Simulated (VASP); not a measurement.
# SrP2Pb2 with PBE + D3(BJ): from relaxation to properties, part 5 of 5

What structure does SrP2Pb2 take at this level, and what are its properties? The cell is invented: it takes the structure of a Materials Project entry for EuCd2P2 (space group 164 there), with some of its atoms replaced by other elements, volume scaled by an estimate. It may not be a known or stable phase. Left out of this account: at least 7 further runs (self-consistent run: it repeats an earlier run and gave the same numbers).

VASP 6.6.1; PBE with D3(BJ); plane waves and PAW (Pb_d, Sr_sv, P); invented cell.

So far. Step 12 (Volume scan with PBE + D3(BJ) (run 6)): The run ends at a pressure of -1.78 GPa, with forces up to 0.23 eV/Å.

The structure was built from a prototype and need not be the compound's stable phase.

**13. Volume scan with PBE + D3(BJ) (run 7)**

A prediction first. A least-squares parabola for the 6 pressures of evenly scaled cells so far, P = -0.01 -49.3 t +106 t² GPa with t = ln(V/V₁) and V₁ the volume at scale 1, gives -2.52 GPa at t = +0.0583.

Input file INCAR:

```
SYSTEM = SrP2Pb2
PREC = Accurate
ENCUT = 400
EDIFF = 1E-06
NELM = 100
ISMEAR = -1
SIGMA = 0.05
LREAL = .FALSE.
ALGO = Normal
GGA = PE
IVDW = 12
NBANDS = 30
LORBIT = 11
LWAVE = .FALSE.
LCHARG = .FALSE.
KPAR = 2
ISIF = 2
```

Input file POSCAR:

```
SrP2Pb2
1.0
    4.2110105205      0.0000000000      0.0000000000
   -2.1055052603      3.6468425171      0.0000000000
    0.0000000000      0.0000000000      9.7998644659
Pb Sr P
2 1 2
Direct
    0.6666666700      0.3333333300      0.3446614700
    0.3333333300      0.6666666700      0.6553385300
    0.0000000000      0.0000000000      0.0000000000
    0.6666666700      0.3333333300      0.8044597831
    0.3333333300      0.6666666700      0.1955402169
```

Input file KPOINTS:

```
Automatic mesh
0
Gamma
6 6 3
0 0 0
```

Potentials, in the order of the species: Pb_d, Sr_sv and P (PBE family, release 64).

The run is started by

```bash
$ mpirun -np 2 vasp_std
```

Log:

```text
[... set-up lines as in an earlier step ...]
 entering main loop
       N       E                     dE             d eps       ncg     rms          rms(c)
DAV:   1     0.439021860320E+03    0.43902E+03   -0.19448E+04  1020   0.135E+03
DAV:   2     0.219805176384E+02   -0.41704E+03   -0.40080E+03  1074   0.381E+02
DAV:   3    -0.217057836673E+02   -0.43686E+02   -0.42443E+02  1384   0.142E+02
DAV:   4    -0.236198063950E+02   -0.19140E+01   -0.19070E+01  1662   0.310E+01
[...]
DAV:  13    -0.220243097434E+02   -0.11190E-04   -0.16592E-05  1084   0.213E-02    0.650E-03
DAV:  14    -0.220243108353E+02   -0.10920E-05   -0.42197E-06  1070   0.112E-02    0.190E-03
DAV:  15    -0.220243112702E+02   -0.43486E-06   -0.77261E-07   828   0.625E-03
   1 F= -.23643117E+02 E0= -.23642381E+02  d E =-.147305E-02
```

The job ended after 37 s (2 MPI ranks of AMD EPYC 7R43, shared host; peak memory 0.41 GiB; 73 s of CPU time).

Parts of OUTCAR (step 13):

```text
 Edisp (eV)   -1.61881

  Total      -2.38113    -2.38113    -2.39108     0.00000     0.00000    -0.00000
  in kB     -25.34953   -25.34954   -25.45548     0.00000     0.00000    -0.00000
  external pressure =      -25.38 kB  Pullay stress =        0.00 kB

 POSITION                                       TOTAL-FORCE (eV/Angst)
 -----------------------------------------------------------------------------------
      2.10551      1.21561      3.37764         0.000000     -0.000000     -0.335960
     -0.00000      2.43123      6.42223        -0.000000      0.000000      0.335960
      0.00000      0.00000      0.00000         0.000000      0.000000      0.000000
      2.10551      1.21561      7.88360         0.000000      0.000000     -0.136743
     -0.00000      2.43123      1.91627         0.000000      0.000000      0.136743
 -----------------------------------------------------------------------------------
    total drift:                                0.000000     -0.000000      0.000000

  FREE ENERGIE OF THE ION-ELECTRON SYSTEM (eV)
  ---------------------------------------------------
  free  energy   TOTEN  =       -23.6431170694 eV

  energy  without entropy=      -23.6416440207  energy(sigma->0) =      -23.64238055

[... 1 part as in an earlier step ...]

[... 2 further parts left out ...]
[key lines of the parts left out:]
E-fermi :   4.7781
```

The pressure falls from -1.78 to -2.54 GPa. The parabola predicted -2.52 GPa, +0.02 GPa off.

**14. The series together**

Times are for 2 MPI ranks of AMD EPYC 7R43, shared host. The runs compared:

| no. | volume scale | energy above the lowest point (meV/atom) | pressure (GPa) | time | memory (GiB) |
| --- | --- | --- | --- | --- | --- |
| 1 | 0.94 | 17.94 | 3.446 | 30 s | 0.42 |
| 2 | 0.96 | 7.82 | 2.171 | 35 s | 0.41 |
| 3 | 0.98 | 1.97 | 1.025 | 42 s | 0.41 |
| 4 | 1 | 0 | -0.01022 | 38 s | 0.39 |
| 5 | 1.02 | 1.51 | -0.9409 | 42 s | 0.4 |
| 6 | 1.04 | 6.16 | -1.785 | 46 s | 0.42 |
| 7 | 1.06 | 13.64 | -2.538 | 37 s | 0.41 |

**15. Fit for PBE + D3(BJ)**

This step: Birch-Murnaghan fit, PBE with D3(BJ); plane waves and PAW; invented cell (VASP 6.6.1).

This step runs nothing: it gathers the runs above.

Numbers from this step:

```
pressure derivative of the bulk modulus : 4.180
r.m.s. error of the fit                 : 2.51e-6 eV/atom
minimum inside the sampled range        : yes
bulk modulus                            : 48.89 GPa
equilibrium volume of the fit           : 28.42 Å³/atom
```

Energy above the fitted minimum against volume:

| volume (Å³/atom) | energy above the fitted minimum (eV/atom) |
| --- | --- |
| 26.69 | 0.0179 |
| 27.26 | 0.00782 |
| 27.83 | 0.00198 |
| 28.40 | 5.1e-6 |
| 28.96 | 0.00151 |
| 29.53 | 0.00617 |
| 30.10 | 0.0136 |

The fit over cells of fixed shape and fractional positions puts the volume +0.10 % from the relaxed one. The atoms bear forces along the scan, since they were held; freeing them would lower the modulus.

**16. Fit for PBE + D3(BJ) (run 2)**

No new run; the numbers come from the runs before.

Table of energy above the fitted minimum by volume:

| volume (Å³/atom) | energy above the fitted minimum (eV/atom) |
| --- | --- |
| 26.69 | 0.0179 |
| 27.26 | 0.00782 |
| 27.83 | 0.00198 |
| 28.40 | 5.1e-6 |
| 28.96 | 0.00151 |
| 29.53 | 0.00617 |
| 30.10 | 0.0136 |

The fit over cells of fixed shape and fractional positions puts the volume +0.10 % from the relaxed one. The atoms bear forces along the scan, since they were held; freeing them would lower the modulus.

**17. Summary of results**

* relaxed volume: 28.40 Å³/atom
* relaxed conventional cell a, b, c: 4.130, 4.130, 9.611 Å; angles 90.0, 90.0, 120.0°
* space group after relaxing, within 0.02 Å: P-3m1 (No. 164)
* band gap: 0.191 eV, indirect (least direct gap of that run 0.194 eV)
* gap among the points of the DOS mesh alone, an upper bound: 0.192 eV
* bulk modulus from the fit: 48.9 GPa
* volume from the fit: 28.4 Å³/atom

With PBE + D3(BJ), SrP2Pb2 relaxes to 28.40 Å³/atom in space group P-3m1 (held by the symmetry of the run), has a nearly direct gap of 0.191 eV and has a bulk modulus of 48.9 GPa at fixed shape and positions, an upper bound. Bands along the symmetry lines (PBE + D3(BJ)): On this path the gap is direct, 0.19 eV, with the valence top at Γ and the conduction bottom at Γ. Spin-orbit coupling is left out, and with elements this heavy it would split and shift bands near the edges, and it can change the kind of a small gap. No search among competing phases was made. All values are for a static lattice at zero temperature.

[Lines on the potential files, build, host, timing and source positions are cut from VASP's logs without a mark.]

[Logs are printed without paths, hosts, clocks, repeated set-up lines and the standing remarks that a program may print on its own settings, such as how far it seeks lower states.]

[Hosts, paths, dates, database ids (printed as entryN), source tags and the programs' standing remarks are cut or masked in the printed files.]

[In band tables of VASP the shares of atoms and orbitals are scaled to a sum of 1 inside the atoms' spheres.]
